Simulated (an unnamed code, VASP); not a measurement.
# Cross-check of BAs between VASP and the unnamed code, part 2 of 2

Aim: how closely do two programs agree when they are given the same cell, functional and k mesh? The cell is taken from a series of runs on this material, whose earlier steps may have relaxed, scaled, displaced or heated it; both programs get it as it stands.

VASP 6.6.1 and the unnamed code.

So far: Starting point; VASP: G0W0 gap, LDA.

## 3. The unnamed code: G0W0 gap, LDA

Level of this step: the unnamed code beside VASP: G0W0 on Kohn-Sham DFT, plane waves, LDA (unnamed code).

The unnamed code runs on its default PAW (the set named soft_2) files.

The same cell, functional (in two slightly different forms) and mesh now go to the unnamed code, which takes its cutoff from its data sets.

Input file input.yaml:

```yaml
crystal:
  lattice:
    - [-1.6889245473, -2.3884999988, 1.6889245498]
    - [1.6889245473, -2.3884999988, 1.6889245498]
    - [0.0, 3.5e-09, 3.3778490946]
  atoms:
    - { symbol: B, position: [0.0, 0.0, 0.0] }
    - { symbol: As, position: [0.75, 0.75, 0.75] }
kpoints:
  mp_grid: { grid: [6, 6, 6] }
hamiltonian:
  xc: lda
scf:
  occupations: { method: fixed }
gw:
  n_empty_bands: 113
  ecut_chi: 150.0
  qp_bands: [v3, c3]
  screening: { model: contour_deformation }
```

Command:

```
> dft run input.yaml --threads 8 --pin off --max-ram 18432MiB --backend cpu --events-out ev --progress --plain --runs-dir out
```

Numbers of over 12 decimals in the logs are rounded to 6 here.

Log:

```text
Engine: dft, aarch64-unknown-linux-gnu
Pseudopotentials: kind: paw
Pseudopotential: B, paw, valence charge 3, recommended cutoff 420 eV (normal), B.paw
Pseudopotential: As, paw, valence charge 15, recommended cutoff 420 eV (normal), As.paw
Functional definition: SPW92
  exchange = slater_x
  correlation = pw_c
Crystal: 2 atoms, lattice volume = 27.252 Å³
Basis set: ecut = 420 eV, 531 PW (Γ)
Bands: 13, of which v1, the nominal top of the filled ones, is band 9 counted from 1 (8 counted from 0)
Symmetry: 24 space group operations
Space group: F-43m (ITA 216), of the structure as read, at distance tolerance 3.0e-5 Å
k-points: 16 of 216 (time reversal used)
Non-local potential: B, projectors of the file, l = 0: 2, l = 1: 2, l = 2: 1
Non-local potential: As, projectors of the file, l = 0: 2, l = 1: 2, l = 2: 3, l = 3: 1
PAW form: soft (Blöchl's): semilocal exchange-correlation on the pseudo side does not see the compensation charge
PAW frozen core: B, regenerated for the run's functional, and the local potential with it (the file was generated under x = pbe(κ = 0.804, μ = 0.219515), c = pbe(β = 0.066725))
PAW frozen core: As, regenerated for the run's functional, and the local potential with it (the file was generated under x = pbe(κ = 0.804, μ = 0.219515), c = pbe(β = 0.066725))
PAW one-centre angular grid: B, 110 points (default); XC on 64 Gauss nodes
PAW one-centre angular grid: As, 590 points (default); XC on 64 Gauss nodes
Initial density: superposition of atomic densities (neutral atoms: chi_scale 0, normalization atom), corrected by the library's trained network
Initial wavefunctions: pseudopotential atomic-orbital guess
Functional: x = slater, c = lda
SCF iter   1: F=—  HF=-4923.505056 eV  |F-HF|=—  |Δ(HF+E_count)|=         —  Δρ=7.05e-3  dr2=1.37e-2  ethr=1.77e-3  ⟨swp⟩=4.4  Hψ=1032  notcnv=0  defer=21
preconditioner: auto → none  [insulator: Δε(μ)=1.226 eV  Ē_g=12.353 eV  n_scr=8 (ndim 8)  ℏωp=20.1 eV  f_vac=0.001  ε∞_Penn≈3.7]
SCF iter   2: F=—  HF=-4923.500705 eV  |F-HF|=—  |Δ(HF+E_count)|=   4.35e-3  Δρ=2.15e-3  dr2=7.71e-4  ethr=7.61e-5  ⟨swp⟩=2.0  Hψ=388  notcnv=0  defer=26
SCF iter   3: F=—  HF=-4923.500347 eV  |F-HF|=—  |Δ(HF+E_count)|=   3.57e-4  Δρ=1.04e-3  dr2=1.25e-4  ethr=4.28e-6  ⟨swp⟩=2.0  Hψ=390  notcnv=0  defer=26
SCF iter   4: F=—  HF=-4923.500320 eV  |F-HF|=—  |Δ(HF+E_count)|=   2.69e-5  Δρ=3.59e-4  dr2=1.36e-5  ethr=6.96e-7  ⟨swp⟩=1.0  Hψ=208  notcnv=0  defer=8
SCF iter   5: F=—  HF=-4923.500317 eV  |F-HF|=—  |Δ(HF+E_count)|=   3.25e-6  Δρ=5.69e-5  dr2=3.61e-7  ethr=7.53e-8  ⟨swp⟩=2.0  Hψ=345  notcnv=0
SCF iter   6: F=-4923.500317 eV  HF=-4923.500317 eV  |F-HF|=4.07e-10  |Δ(HF+E_count)|=   6.06e-9  Δρ=4.99e-6  dr2=2.38e-9  ethr=5.56e-10  ⟨swp⟩=3.6  Hψ=707  notcnv=0
SCF 1 converged in 6 iterations: F = -4923.500317 eV  dr2 = 2.38e-9
  greatest PAW one-centre occupation: 0.999 electrons in one spin orbital (limit 2), on the As atom at site 1 (counted from 0), in its partial waves of l = 2
NSCF: frozen V_eff on 16 k-points
G₀W₀ screening: q 1/16
[... further progress lines ...]
NSCF: frozen V_eff on 1 k-points
NSCF: frozen V_eff on 1 k-points
SCF converged after 6 iterations
Free energy (F): -4923.500317 eV
Harris-Foulkes:  -4923.500317 eV  (|F-HF|=4.07e-10)
Internal energy: -4923.500317 eV  (E = F + TS)
E sigma→0 (E₀):  -4923.500317 eV
Fermi energy:    10.846706 eV
--- Per-component energies (eV) ---
  E_band       = -216.122020
  E_kinetic    = 152.713927
  E_local      = -1703.193164  (includes V_loc(G=0)·N_el)
  E_nonlocal   = -652.022234
  E_hartree    = 941.560375
  E_xc         = -111.066750
  E_vxc        = -117.903462  (∫ρ·V_xc dr)
  E_paw        = -1827.838546  (= ΣΔE_a)
  E_vpaw       = 221.161837  (= ΣTr[D̂ρ^β])
  E_aug_tail   = 0.000008  (compensation charges beyond the density's cutoff)
  E_ewald      = -1725.774997
  E_core_change = 2.121064  (= ΣΔE_core)
  E_smearing   = -0.000000  (= −TS)
  E_closure    = -0.000000  (closes the sum)
  Σ components = -4923.500317   (vs F -4923.500317, Δ=0.00e0)
--- Band table (eV; the first three rows and the last of 16) ---
  k-point 0: bands = [... 5 lower, -4.5470, 10.8467, 10.8467, 10.8467, 14.0971, 14.0971, 14.0971, 15.4934]
  k-point 1: bands = [... 5 lower, -4.0959, 7.8988, 10.1668, 10.1668, 14.1066, 14.9811, 14.9811, 17.4418]
  k-point 2: bands = [... 5 lower, -2.8369, 4.1309, 9.3357, 9.3357, 13.6827, 15.6504, 15.6504, 19.4008]
  k-point 15: bands = [... 5 lower, -0.3135, 2.7696, 5.6916, 5.8847, 14.6011, 14.7455, 19.4649, 19.6312]
--- G₀W₀: contour deformation, 7 samples at zero and on the imaginary axis and 2 off it, 216 q-points, 113 empty bands' worth ---
  eigenvalues of the whole cell's RPA ε∞ on this k-mesh (on a slab, of 1 + 4πα/V) = 10.7415, 10.7415, 10.7415; static W/v taken at q = 0 is 0.093097
    ik  band        ε_KS         Σx   Σc(E_QP)       V_xc       Z   E_QP_lin       E_QP  E_QP is
     0     7     10.8467   -16.4613     0.7836   -15.3423  0.7930    10.5107    10.5113  root
     0     8     10.8467   -16.4613     0.7836   -15.3423  0.7930    10.5107    10.5113  root
     0     9     10.8467   -16.4613     0.7836   -15.3423  0.7930    10.5107    10.5113  root
     0    10     14.0971    -9.1870    -4.4586   -14.1490  0.7929    14.6028    14.6005  root
     0    11     14.0971    -9.1870    -4.4586   -14.1490  0.7929    14.6028    14.6005  root
     0    12     14.0971    -9.1870    -4.4586   -14.1490  0.7929    14.6028    14.6005  root
     1     7      7.8988   -17.0334     1.8027   -14.7707  0.7740     7.4368     7.4389  root
     1     8     10.1668   -16.3903     0.9775   -15.0562  0.7906     9.8093     9.8102  root
     1     9     10.1668   -16.3903     0.9775   -15.0562  0.7906     9.8093     9.8102  root
     1    10     14.1066    -9.5977    -4.6955   -14.8059  0.7884    14.6218    14.6193  root
     1    11     14.9811    -9.0891    -4.7636   -14.3780  0.7854    15.5093    15.5064  root
     1    12     14.9811    -9.0891    -4.7636   -14.3780  0.7854    15.5093    15.5064  root
     2     7      4.1309   -18.1285     3.6113   -13.9717  0.7273     3.5826     3.5855  root
     2     8      9.3357   -16.6407     1.3544   -14.8753  0.7859     8.9234     8.9247  root
     2     9      9.3357   -16.6407     1.3544   -14.8753  0.7859     8.9234     8.9247  root
     2    10     13.6827    -9.9180    -4.6529   -15.0333  0.7897    14.1471    14.1452  root
     2    11     15.6504    -8.3122    -5.0347   -13.8665  0.7822    16.1734    16.1701  root
     2    12     15.6504    -8.3122    -5.0347   -13.8665  0.7822    16.1734    16.1701  root
     3     7      2.1012   -18.2722     4.6204   -13.0880  0.7144     1.5345     1.5374  root
     3     8      9.0314   -16.7683     1.5014   -14.8340  0.7839     8.5969     8.5985  root
     3     9      9.0314   -16.7683     1.5014   -14.8340  0.7839     8.5969     8.5985  root
     3    10     13.5177   -10.0592    -4.6252   -15.1299  0.7902    13.9650    13.9633  root
     3    11     15.6071    -7.9527    -4.9991   -13.4464  0.7852    16.1046    16.1016  root
     3    12     15.6071    -7.9527    -4.9991   -13.4464  0.7852    16.1046    16.1016  root
[...]
14    11     16.0470    -8.1570    -5.2222   -13.8173  0.7774    16.4874    16.4851  root
    14    12     18.2189    -7.0693    -6.3858   -14.0433  0.7451    18.8097    18.8071  root
    15     7      2.7696   -19.4408     4.6540   -14.1133  0.7123     2.0915     2.0962  root
    15     8      5.6916   -16.5109     2.6622   -13.3141  0.7512     5.1529     5.1569  root
    15     9      5.8847   -16.3660     2.5869   -13.2573  0.7537     5.3590     5.3628  root
    15    10     14.6011    -7.6225    -4.7929   -12.7623  0.7883    14.9494    14.9481  root
    15    11     14.7455    -7.8159    -4.9492   -13.2592  0.7896    15.2424    15.2396  root
    15    12     19.4649    -7.6749    -6.4992   -14.6659  0.7438    19.9575    19.9567  root
```

It took 20 s on 8 threads of Arm Neoverse V2, shared host; peak memory 0.57 GiB.

In the SCF lines HF is the Harris–Foulkes energy and dr2 the Hartree energy of the density residual, in eV; the loop may stop once dr2 is under the threshold and the program's other checks hold. Hψ counts applications of the Hamiltonian.

## 4. Differences

Known differences besides the potentials themselves: the two LDA forms differ slightly; fixed occupations in the unnamed code, narrow Gaussian smearing in VASP; the data sets hold 18 valence electrons in the unnamed code (on its default PAW (the set named soft_2) files) and 8 in VASP; the cutoff is 420 eV in the unnamed code and 340 eV in VASP; VASP's log shows a relativistic correction to its local exchange, the unnamed code's none; the unnamed code integrates over frequency by contour deformation, VASP on a grid of NOMEGA points; the unnamed code's G0W0 levels solve the quasiparticle equation, VASP's are linearised. Total energies have different zeros and are not compared.

The two programs side by side:

```csv
quantity,unnamed code,VASP,difference
G0W0 gap on the mesh (eV),1.89,1.86,+0.04
Kohn-Sham gap under it (eV),1.23,1.22,+0.01
```

## 5. Results

```json
{
  "difference in G0W0 gap on the mesh (G0W0 gap, LDA)": "0.035 eV"
}
```

What this shows: The difference in G0W0 gap on the mesh is 0.035 eV (G0W0 gap, LDA). The data sets hold unlike numbers of valence electrons (18 in the unnamed code and 8 in VASP), so part of the differences comes from the potentials. How closely two codes agree says nothing of how well the functional describes the real material.

[Lines on the potential files, build, host, timing and source positions are cut from VASP's logs without a mark.]

[Logs are printed without paths, hosts, clocks, repeated set-up lines and the standing remarks that a program may print on its own settings, such as how far it seeks lower states.]

[Hosts, paths, dates, database ids (printed as entryN), source tags and the programs' standing remarks are cut or masked in the printed files.]
